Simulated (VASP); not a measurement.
# Cs2AgBiBr6: formation energy of a vacancy on the Ag site, part 6 of 9

Wanted: what a vacancy on the Ag site costs in Cs2AgBiBr6 and how the lattice relaxes round it. The start is a cell from a database of measured crystal structures.

VASP 6.6.1, plane waves and PAW; the level of theory is named at each step.

So far. Step 6 (Reference Ag): The run ended after 3 ionic steps, 0.008 eV below its first step, once forces and stress met EDIFFG = -0.02. Step 6 (Reference Ag): Energy at zero smearing: -2.72639 eV.

### 7. The defect cell, spin collinear, charge 0

This step: PBE, spin-polarised, with small moments to start from; plane waves and PAW (Bi, Cs_sv, Ag, Br) (VASP 6.6.1).

System of this step: Cs8Ag3Bi4Br24. The cell holds 39 atoms: 4 Bi, 8 Cs, 3 Ag and 24 Br. Cell: a = 11.461 Å, b = 11.461 Å, c = 11.461 Å, α = 90.0°, β = 90.0°, γ = 90.0°. It derives from Cs2AgBiBr6. Nearest the centre at fractional (0.500, 0.500, 0.500): Br32 at 2.82 Å, Br28 at 2.84 Å, Br20 at 2.87 Å, Br36 at 2.87 Å, Br16 at 2.91 Å, Br24 at 2.91 Å, Cs5 at 4.96 Å, Cs6 at 4.96 Å.

Atoms within 3.3 Å of the defect's centre start slightly displaced, with symmetry off, so that a distortion can develop. The atoms relax at the host's fixed cell.

The input, INCAR:

```
SYSTEM = Cs8Ag3Bi4Br24
PREC = Normal
ENCUT = 300
EDIFF = 1E-05
NELM = 120
ISMEAR = 0
SIGMA = 0.05
LREAL = Auto
ALGO = Fast
GGA = PE
ISPIN = 2
MAGMOM = 0 0 0 0 0 0 0 0 0 0 0 0 0 0 0 0 0 0 0 0.6 0 0 0 0 0 0 0 0.6 0 0 0 0.6 0 0 0 0.6 0 0 0
LMAXMIX = 4
LORBIT = 11
LWAVE = True
LCHARG = .TRUE.
NCORE = 4
IBRION = 2
NSW = 50
ISIF = 2
EDIFFG = -0.03
POTIM = 0.4
MAXMIX = 40
ISYM = 0
```

The input, POSCAR:

```
Cs8Ag3Bi4Br24
1.0
   11.4613996634      0.0000000000      0.0000000000
    0.0000000000     11.4613996634      0.0000000000
    0.0000000000      0.0000000000     11.4613996634
Bi Cs Ag Br
4 8 3 24
Direct
    0.0000000000      0.0000000000      0.0000000000
    0.5000000000      0.5000000000      0.0000000000
    0.5000000000      0.0000000000      0.5000000000
    0.0000000000      0.5000000000      0.5000000000
    0.7500000000      0.7500000000      0.7500000000
    0.2500000000      0.2500000000      0.7500000000
    0.2500000000      0.7500000000      0.2500000000
    0.7500000000      0.2500000000      0.2500000000
    0.2500000000      0.2500000000      0.2500000000
    0.7500000000      0.7500000000      0.2500000000
    0.7500000000      0.2500000000      0.7500000000
    0.2500000000      0.7500000000      0.7500000000
    0.0000000000      0.0000000000      0.5000000000
    0.0000000000      0.5000000000      0.0000000000
    0.5000000000      0.0000000000      0.0000000000
    0.4991783100      0.5038163400      0.7534820300
    0.0000000000      0.0000000000      0.7483510900
    0.0000000000      0.5000000000      0.2483510900
    0.5000000000      0.0000000000      0.2483510900
    0.5018218800      0.4969005900      0.2499169200
    0.0000000000      0.0000000000      0.2516489100
    0.0000000000      0.5000000000      0.7516489100
    0.5000000000      0.0000000000      0.7516489100
    0.2458812600      0.5001361800      0.5017895400
    0.7516489100      0.0000000000      0.5000000000
    0.7516489100      0.5000000000      0.0000000000
    0.2516489100      0.0000000000      0.0000000000
    0.4983426300      0.7473628200      0.4971439500
    0.0000000000      0.2483510900      0.5000000000
    0.0000000000      0.7483510900      0.0000000000
    0.5000000000      0.2483510900      0.0000000000
    0.7464259800      0.5006538100      0.5026998100
    0.2483510900      0.0000000000      0.5000000000
    0.2483510900      0.5000000000      0.0000000000
    0.7483510900      0.0000000000      0.0000000000
    0.4966485900      0.2497824700      0.5016255000
    0.0000000000      0.7516489100      0.5000000000
    0.0000000000      0.2516489100      0.0000000000
    0.5000000000      0.7516489100      0.0000000000
```

The input, KPOINTS:

```
Automatic mesh
0
Gamma
1 1 1
0 0 0
```

PAW data sets: Bi, Cs_sv, Ag and Br (PBE family, release 64).

The run is started by

```sh
> mpirun -np 4 vasp_gam
```

What it wrote:

```text
[banner, memory and clock lines left out]
running    4 mpi-ranks, on    1 nodes
 distrk:  each k-point on    4 cores,    1 groups
 distr:  one band on    4 cores,    1 groups

 POSCAR found type information on POSCAR BiCsAgBr
 POSCAR found :  4 types and      39 ions
 LDA part: xc-table for (Slater+PW92), standard interpolation
 POSCAR, INCAR and KPOINTS ok, starting setup
 FFT: planning ... GRIDC
 FFT: planning ... GRID_SOFT
 FFT: planning ... GRID
 WAVECAR not read
 entering main loop
       N       E                     dE             d eps       ncg     rms          rms(c)
DAV:   1     0.242516159626E+04    0.24252E+04   -0.97364E+04   712   0.949E+02
DAV:   2     0.205390404520E+03   -0.22198E+04   -0.21532E+04  1056   0.235E+02
DAV:   3    -0.109983305588E+03   -0.31537E+03   -0.31323E+03   808   0.962E+01
DAV:   4    -0.119668235706E+03   -0.96849E+01   -0.96528E+01   824   0.188E+01
DAV:   5    -0.119852031404E+03   -0.18380E+00   -0.18369E+00   832   0.259E+00    0.158E+01
RMM:   6    -0.113732817069E+03    0.61192E+01   -0.10667E+01   704   0.475E+00    0.111E+01
RMM:   7    -0.113374321319E+03    0.35850E+00   -0.54181E+00   705   0.322E+00    0.476E+00
RMM:   8    -0.113449305343E+03   -0.74984E-01   -0.61667E-01   710   0.135E+00    0.302E+00
RMM:   9    -0.113451532892E+03   -0.22275E-02   -0.18942E-01   710   0.800E-01    0.179E+00
RMM:  10    -0.113446697709E+03    0.48352E-02   -0.60149E-02   707   0.479E-01    0.666E-01
RMM:  11    -0.113447463250E+03   -0.76554E-03   -0.12118E-02   728   0.201E-01    0.418E-01
RMM:  12    -0.113447936098E+03   -0.47285E-03   -0.35638E-03   712   0.103E-01    0.332E-01
RMM:  13    -0.113448127081E+03   -0.19098E-03   -0.18245E-03   705   0.804E-02    0.202E-01
RMM:  14    -0.113448391723E+03   -0.26464E-03   -0.91055E-04   705   0.629E-02    0.804E-02
RMM:  15    -0.113448547247E+03   -0.15552E-03   -0.27941E-04   696   0.319E-02    0.429E-02
RMM:  16    -0.113448611975E+03   -0.64728E-04   -0.79465E-05   626   0.174E-02    0.235E-02
RMM:  17    -0.113448639617E+03   -0.27642E-04   -0.28984E-05   473   0.103E-02    0.121E-02
RMM:  18    -0.113448647117E+03   -0.74999E-05   -0.80187E-06   410   0.548E-03
   1 F= -.11344865E+03 E0= -.11342738E+03  d E =-.113449E+03  mag=     0.8424
 curvature:   0.00 expect dE= 0.000E+00 dE for cont linesearch  0.000E+00
 trial: gam= 0.00000 g(F)=  0.917E-01 g(S)=  0.000E+00 ort = 0.000E+00 (trialstep = 0.100E+01)
 search vector abs. value=  0.917E-01
 bond charge predicted
       N       E                     dE             d eps       ncg     rms          rms(c)
DAV:   1    -0.113511027866E+03   -0.62388E-01   -0.49996E+00   784   0.389E+00    0.971E-01
RMM:   2    -0.113526329685E+03   -0.15302E-01   -0.18107E-01   704   0.804E-01    0.348E-01
RMM:   3    -0.113527726351E+03   -0.13967E-02   -0.17074E-02   704   0.271E-01    0.196E-01
RMM:   4    -0.113527800637E+03   -0.74286E-04   -0.28319E-03   716   0.101E-01    0.140E-01
RMM:   5    -0.113527741352E+03    0.59285E-04   -0.86820E-04   704   0.538E-02    0.360E-02
RMM:   6    -0.113527763190E+03   -0.21838E-04   -0.18219E-04   701   0.255E-02    0.232E-02
RMM:   7    -0.113527762778E+03    0.41204E-06   -0.46625E-05   534   0.114E-02
   2 F= -.11352776E+03 E0= -.11350609E+03  d E =-.791157E-01  mag=     0.8248
[... from here on, the cycles between the ionic steps are left out ...]
   3 F= -.11360239E+03 E0= -.11358002E+03  d E =-.153742E+00  mag=     0.7900
   4 F= -.11360432E+03 E0= -.11358181E+03  d E =-.155668E+00  mag=     0.7833
   5 F= -.11361502E+03 E0= -.11359247E+03  d E =-.107065E-01  mag=     0.7812
   6 F= -.11363289E+03 E0= -.11361037E+03  d E =-.285750E-01  mag=     0.7840
   7 F= -.11364741E+03 E0= -.11362543E+03  d E =-.430996E-01  mag=     0.8021
   8 F= -.11365736E+03 E0= -.11363558E+03  d E =-.994379E-02  mag=     0.8068
   9 F= -.11367995E+03 E0= -.11365902E+03  d E =-.325382E-01  mag=     0.8210
  10 F= -.11369400E+03 E0= -.11367529E+03  d E =-.465865E-01  mag=     0.8496
  11 F= -.11370656E+03 E0= -.11368896E+03  d E =-.125626E-01  mag=     0.8554
  12 F= -.11370770E+03 E0= -.11369042E+03  d E =-.136948E-01  mag=     0.8566
  13 F= -.11370776E+03 E0= -.11369054E+03  d E =-.137568E-01  mag=     0.8561
  14 F= -.11370926E+03 E0= -.11369178E+03  d E =-.150497E-02  mag=     0.8522
 trial-energy change:   -0.001505  1 .order   -0.001497   -0.002201   -0.000793
 step:   3.7128(harm=  3.7128)  dis= 0.01181  next Energy=  -113.709478 (dE=-0.172E-02)
 bond charge predicted
       N       E                     dE             d eps       ncg     rms          rms(c)
DAV:   1    -0.113709151196E+03    0.11399E-03   -0.15432E-01   752   0.664E-01    0.146E-01
RMM:   2    -0.113709538179E+03   -0.38698E-03   -0.39428E-03   704   0.121E-01    0.411E-02
RMM:   3    -0.113709574405E+03   -0.36226E-04   -0.41160E-04   702   0.403E-02    0.142E-02
RMM:   4    -0.113709582225E+03   -0.78205E-05   -0.84280E-05   569   0.158E-02
  15 F= -.11370958E+03 E0= -.11369199E+03  d E =-.182402E-02  mag=     0.8505
 curvature:  -2.69 expect dE=-0.334E-03 dE for cont linesearch -0.189E-05
 trial: gam= 0.04282 g(F)=  0.124E-03 g(S)=  0.000E+00 ort = 0.307E-04 (trialstep = 0.264E+01)
 search vector abs. value=  0.130E-03
 reached required accuracy - stopping structural energy minimisation
 writing wavefunctions
```

Wall time 4.1 min (4 MPI ranks of Intel Xeon 6975P-C (Granite Rapids), shared host); peak memory 0.96 GiB.

From OUTCAR (step 7):

```text
   k-points           NKPTS =      1   k-points in BZ     NKDIM =      1   number of bands    NBANDS=    176

   NELECT =     293.0000    total number of electrons

 E-fermi :   0.4599

 spin component 1
 k-point     1 :       0.0000    0.0000    0.0000
  band No.  band energies     occupation
    ...
    143      -0.2661      1.00000
    144      -0.1704      1.00000
    145       0.3848      0.98319
    146       0.3850      0.98300
    147       0.3983      0.95940
    148       2.9905      0.00000
    149       2.9919      0.00000
    150       2.9939      0.00000
    151       3.3615      0.00000
    152       3.3627      0.00000
    ...

 spin component 2
 k-point     1 :       0.0000    0.0000    0.0000
  band No.  band energies     occupation
    ...
    142      -0.1905      1.00000
    143      -0.1901      1.00000
    144      -0.1260      1.00000
    145       0.4220      0.85840
    146       0.4222      0.85685
    147       0.4727      0.35916
    148       3.0034      0.00000
    149       3.0048      0.00000
    150       3.0068      0.00000
    151       3.3692      0.00000
    ...

  Total        4.4084351      4.5247484      4.3316736      0.0004183     -0.0079806     -0.0092895
  in kB        4.6911796      4.8149530      4.6094949      0.0004451     -0.0084924     -0.0098853
  external PRESSURE =       4.7052092 kB  Pullay stress =       0.0000000 kB

 POSITION                                       TOTAL-FORCE (eV/Angst)
 -----------------------------------------------------------------------------------
     11.45907     11.46117      0.00245        -0.003705     -0.000476      0.002986
      5.72614      5.73056     11.45996         0.000013     -0.001075      0.001874
      5.72115      0.00238      5.73225         0.007359      0.000501      0.002509
     11.46138      5.72932      5.73717        -0.006298      0.000162     -0.004348
      8.47020      8.47533      8.47726        -0.001264     -0.000581     -0.002169
      2.98484      2.99100      8.47317        -0.000318     -0.001431      0.001925
      2.98402      8.47173      2.99132        -0.000346     -0.001019      0.001676
      8.47010      2.98439      2.98866        -0.002389      0.002761      0.002198
      2.98530      2.98807      2.99233        -0.001120     -0.000558      0.000758
      8.47139      8.47529      2.98818        -0.002223     -0.004153      0.003270
      8.46865      2.98637      8.47647        -0.001068      0.000769      0.001048
      2.98405      8.47043      8.47387        -0.000872      0.000684      0.002142
     11.44675     11.45801      5.73441         0.004174      0.002444      0.003885
     11.45319      5.73138      0.01039         0.003872     -0.000406     -0.003104
      5.72591     11.45818      0.00305        -0.005897      0.003341     -0.002609
      5.72792      5.73675      8.61930        -0.002144      0.000759      0.005569
      0.00006      0.00002      8.62987        -0.000284      0.000557      0.001427
     11.45092      5.73032      2.87956         0.007056      0.001112     -0.006601
      5.73188      0.01234      2.87354        -0.001371     -0.001714      0.004911
      5.72694      5.72728      2.83673         0.005963     -0.002972      0.004873
      0.00034      0.00038      2.83435        -0.000324     -0.001199      0.004322
     11.45864      5.72995      8.59533         0.003106     -0.000419     -0.007622
      5.73232     11.44508      8.59023        -0.002863      0.009330     -0.001920
      2.83862      5.73051      5.73016         0.003445     -0.000697      0.001922
[...]
-----------------------------------------------------------------------------------
    total drift:                                0.017508      0.010016     -0.026420

  FREE ENERGIE OF THE ION-ELECTRON SYSTEM (eV)
  ---------------------------------------------------
  free  energy   TOTEN  =      -113.7095822254 eV

  energy  without entropy=     -113.6743964009  energy(sigma->0) =     -113.69198931

 magnetization (x)
# of ion       s       p       d       tot
------------------------------------------
    1        0.036  -0.008  -0.000   0.028
    2        0.011  -0.003   0.000   0.009
    3        0.012  -0.003   0.000   0.009
    4        0.012  -0.003   0.000   0.009
    5       -0.000  -0.000  -0.000  -0.000
    6       -0.000  -0.000  -0.000  -0.000
    7       -0.000  -0.000  -0.000  -0.000
    8       -0.000  -0.000  -0.000  -0.000
    9       -0.000  -0.000  -0.000  -0.000
   10       -0.000  -0.000  -0.000  -0.000
   11       -0.000  -0.000  -0.000  -0.000
   12       -0.000  -0.000  -0.000  -0.000
   13       -0.001  -0.000   0.068   0.068
   14       -0.001  -0.000   0.068   0.067
   15       -0.001  -0.000   0.068   0.067
   16        0.000   0.006   0.000   0.006
   17        0.001   0.036  -0.000   0.038
   18        0.001   0.016  -0.000   0.017
   19        0.001   0.016  -0.000   0.017
   20        0.000   0.006   0.000   0.006
   21        0.001   0.036  -0.000   0.038
   22        0.001   0.016  -0.000   0.017
   23        0.001   0.016  -0.000   0.017
[...]
--------------------------------------------------
tot          0.086   0.430   0.206   0.721

[... 5 parts as in an earlier step ...]

[... 4 further parts left out ...]
```

Step by step:

```
step  energy less that of the first step (eV)  largest force (eV/Å)
   1                                   0.0000                0.4267
   2                                  -0.0791                0.3230
   3                                  -0.1537                0.1459
   4                                  -0.1557                0.1423
   5                                  -0.1664                0.1247
   6                                  -0.1842                0.1088
   7                                  -0.1988                0.2658
   8                                  -0.2087                0.2486
   9                                  -0.2313                0.1870
  10                                  -0.2454                0.2245
  11                                  -0.2579                0.0978
  12                                  -0.2590                0.0840
  13                                  -0.2591                0.0821
  14                                  -0.2606                0.0359
  15                                  -0.2609                0.0296
```

The atoms that moved most (Å):

| atom | dx | dy | dz | length |
| --- | --- | --- | --- | --- |
| Cs9 | 0.120 | 0.123 | 0.127 | 0.213 |
| Cs7 | 0.119 | -0.124 | 0.126 | 0.213 |
| Cs8 | -0.126 | 0.119 | 0.123 | 0.213 |
| Cs10 | -0.125 | -0.121 | 0.123 | 0.213 |
| Cs11 | -0.127 | 0.121 | -0.120 | 0.213 |
| Cs6 | 0.119 | 0.126 | -0.123 | 0.213 |
| Cs12 | 0.119 | -0.126 | -0.122 | 0.212 |
| Cs5 | -0.126 | -0.121 | -0.119 | 0.211 |

Final coordinates:

```cif
data_structure
_symmetry_space_group_name_H-M 'P 1'
_symmetry_Int_Tables_number 1
_cell_length_a 11.4614
_cell_length_b 11.4614
_cell_length_c 11.4614
_cell_angle_alpha 90.000
_cell_angle_beta 90.000
_cell_angle_gamma 90.000
_cell_volume 1505.61
loop_
_atom_site_label
_atom_site_type_symbol
_atom_site_fract_x
_atom_site_fract_y
_atom_site_fract_z
_atom_site_occupancy
Bi1 Bi 0.99980 0.99998 0.00021 1
Bi2 Bi 0.49960 0.49999 0.99987 1
Bi3 Bi 0.49917 0.00021 0.50013 1
Bi4 Bi 0.00000 0.49988 0.50056 1
Cs5 Cs 0.73902 0.73947 0.73964 1
Cs6 Cs 0.26043 0.26096 0.73928 1
Cs7 Cs 0.26035 0.73915 0.26099 1
Cs8 Cs 0.73901 0.26039 0.26076 1
Cs9 Cs 0.26047 0.26071 0.26108 1
Cs10 Cs 0.73912 0.73946 0.26072 1
Cs11 Cs 0.73888 0.26056 0.73957 1
Cs12 Cs 0.26036 0.73904 0.73934 1
Ag13 Ag 0.99872 0.99970 0.50032 1
Ag14 Ag 0.99928 0.50006 0.00091 1
Ag15 Ag 0.49958 0.99972 0.00027 1
Br16 Br 0.49976 0.50053 0.75203 1
Br17 Br 0.00001 0.00000 0.75295 1
Br18 Br 0.99909 0.49997 0.25124 1
Br19 Br 0.50010 0.00108 0.25071 1
Br20 Br 0.49967 0.49970 0.24750 1
Br21 Br 0.00003 0.00003 0.24730 1
Br22 Br 0.99976 0.49993 0.74994 1
Br23 Br 0.50014 0.99858 0.74949 1
Br24 Br 0.24767 0.49998 0.49995 1
Br25 Br 0.74858 0.00016 0.50006 1
Br26 Br 0.74911 0.49992 0.99976 1
Br27 Br 0.24704 0.00001 0.00002 1
Br28 Br 0.49966 0.75300 0.49981 1
Br29 Br 0.99929 0.25061 0.49994 1
Br30 Br 0.00003 0.75279 0.00001 1
Br31 Br 0.49997 0.25074 0.99872 1
Br32 Br 0.75269 0.49964 0.50019 1
Br33 Br 0.24983 0.99949 0.50010 1
Br34 Br 0.25045 0.49995 0.00087 1
Br35 Br 0.75269 0.99998 0.00002 1
Br36 Br 0.49962 0.24762 0.50041 1
Br37 Br 0.99935 0.74926 0.49991 1
Br38 Br 0.00003 0.24710 0.00001 1
Br39 Br 0.49993 0.74929 0.00207 1
```

Numbers from this step:

* electronic cycles: 125
* electrons: 293
* free energy (TOTEN): -113.7096 eV
* energy at zero smearing: -113.6920 eV
* Fermi energy: 0.4599 eV
* moment of the cell, from the last line of the log: 0.8505 μB

Spin moment in the PAW sphere by element, in μB:

```
element  atoms    mean  spread (r.m.s.)   least  largest
     Bi      4  0.0138           0.0082  0.0090   0.0280
     Cs      8  0.0000           0.0000  0.0000   0.0000
     Ag      3  0.0673           0.0005  0.0670   0.0680
     Br     24  0.0195           0.0115  0.0060   0.0380
```

The atoms nearest the centre:

| atom | distance (Å) | spin moment in the PAW sphere (μB) |
| --- | --- | --- |
| Br16 | 2.89 | 0.0060 |
| Br24 | 2.89 | 0.0060 |
| Br36 | 2.89 | 0.0060 |
| Br20 | 2.89 | 0.0060 |
| Br32 | 2.90 | 0.0060 |
| Br28 | 2.90 | 0.0060 |
| Cs9 | 4.75 | 0.0000 |
| Cs7 | 4.75 | 0.0000 |
| Cs8 | 4.75 | 0.0000 |
| Cs10 | 4.75 | 0.0000 |
| Cs6 | 4.75 | 0.0000 |
| Cs11 | 4.75 | 0.0000 |
| Cs12 | 4.75 | 0.0000 |
| Cs5 | 4.75 | 0.0000 |

Spin density in the ac plane at fractional y = 0.500, through the centre, with atoms of Bi and Ag and Br within 0.45 Å of it.

Values in units of 1e-2 e/Å³, 13 rows by 16 columns, each cell a mean:
```
2.5 0.3 0.2 0.4 0.2 0.3 0.0 0.2 0.2 0.0 0.2 0.3 0.2 0.3 0.1 1.8
0.1 0.0 0.0 0.0 0.0 0.0 0.0 0.0 0.0 0.0 0.0 0.0 0.0 0.0 0.0 0.1
0.6 0.1 0.0 0.0 0.0 0.0 0.0 0.2 0.2 0.0 0.0 0.0 0.0 0.0 0.1 0.5
0.3 0.1 0.0 0.0 0.0 0.0 0.0 0.1 0.1 0.0 0.0 0.0 0.0 0.0 0.0 0.3
0.3 0.1 0.0 0.0 0.0 0.0 0.0 0.1 0.1 0.0 0.0 0.0 0.0 0.0 0.0 0.2
0.1 0.0 0.0 0.1 0.0 0.1 0.0 0.0 0.0 0.0 0.1 0.1 0.0 0.1 0.0 0.1
0.4 0.1 0.1 0.2 0.1 0.2 0.0 0.0 0.0 0.0 0.2 0.2 0.1 0.2 0.0 0.3
0.1 0.0 0.0 0.0 0.0 0.0 0.0 0.0 0.0 0.0 0.0 0.0 0.0 0.0 0.0 0.1
0.5 0.1 0.0 0.0 0.0 0.0 0.0 0.2 0.2 0.0 0.0 0.0 0.0 0.0 0.0 0.4
0.1 0.0 0.0 0.0 0.0 0.0 0.0 0.1 0.1 0.0 0.0 0.0 0.0 0.0 0.0 0.2
0.7 0.1 0.0 0.0 0.0 0.0 0.0 0.2 0.2 0.0 0.0 0.0 0.0 0.0 0.1 0.5
0.3 0.0 0.0 0.1 0.0 0.0 0.0 0.0 0.0 0.0 0.0 0.0 0.0 0.0 0.0 0.2
3.7 0.6 0.2 0.5 0.2 0.5 0.0 0.3 0.3 0.0 0.2 0.4 0.3 0.5 0.2 2.8
```
Columns run along a (11.5 Å), rows up along c (11.5 Å). Atoms in or near the plane, at fractional coordinates: Bi at (0.50, 0.00), Bi at (0.00, 0.50), Ag at (0.00, 0.00), Br at (0.50, 0.75), Br at (0.00, 0.25), Br at (0.50, 0.25), Br at (0.00, 0.75), Br at (0.25, 0.50), Br at (0.75, 0.00), Br at (0.75, 0.50), Br at (0.25, 0.00).

Valence density in the ac plane at fractional y = 0.500, through the centre, with atoms of Bi and Ag and Br within 0.45 Å of it. It is the smooth field of the valence electrons, not physical close to the nuclei.

Ten steps, logarithmic in the rise over the least value, from '0' (-0.1 e/Å³) to '9' (6.7 e/Å³), each cell a mean:
```
98643465565434433343456556543479
65433355554333444433345565433356
33322233333223344332223333322233
44322222222223455433222222222344
66532222222234566653222222223456
16643222222235640564322222223564
46543222222235655654322222223565
65432222222223455543222222223455
44322222222222333322222232222334
43332344443222222222233444332334
44433456665322222222245666543344
23444564265422222222346515644443
33444565565322222222346556544443
44333455654322222222235565433334
43322333333222222222223333322334
54332222222223344432222222222344
66532222222234566653222222223456
06643222222235652664322222223564
56542222222235654654322222223565
55432222222234556543222222222355
43322222322223344432222222222234
44322344443323344433234444322334
87533456665433444443345666533467
98643564156444432344456425543579
```
Columns run along a (11.5 Å), rows up along c (11.5 Å). Atoms in or near the plane, at fractional coordinates: Bi at (0.50, 0.00), Bi at (0.00, 0.50), Ag at (0.00, 0.00), Br at (0.50, 0.75), Br at (0.00, 0.25), Br at (0.50, 0.25), Br at (0.00, 0.75), Br at (0.25, 0.50), Br at (0.75, 0.00), Br at (0.75, 0.50), Br at (0.25, 0.00).

The run ended after 15 ionic steps, 0.261 eV below its first step, once the forces on the free atoms met EDIFFG = -0.03.

The 6 first neighbours (Br) lie 2.85 Å from the site in the perfect crystal and 2.89 Å on average after the relaxation (+1.7 %).

(Part 6 of 9 ends here.)

[Lines on the potential files, build, host, timing and source positions are cut from VASP's logs without a mark.]

[Logs are printed without paths, hosts, clocks, repeated set-up lines and the standing remarks that a program may print on its own settings, such as how far it seeks lower states.]

[Hosts, paths, dates, database ids (printed as entryN), source tags and the programs' standing remarks are cut or masked in the printed files.]

[In band tables of VASP the shares of atoms and orbitals are scaled to a sum of 1 inside the atoms' spheres.]

[Runs that stopped without an error message from VASP are left out.]
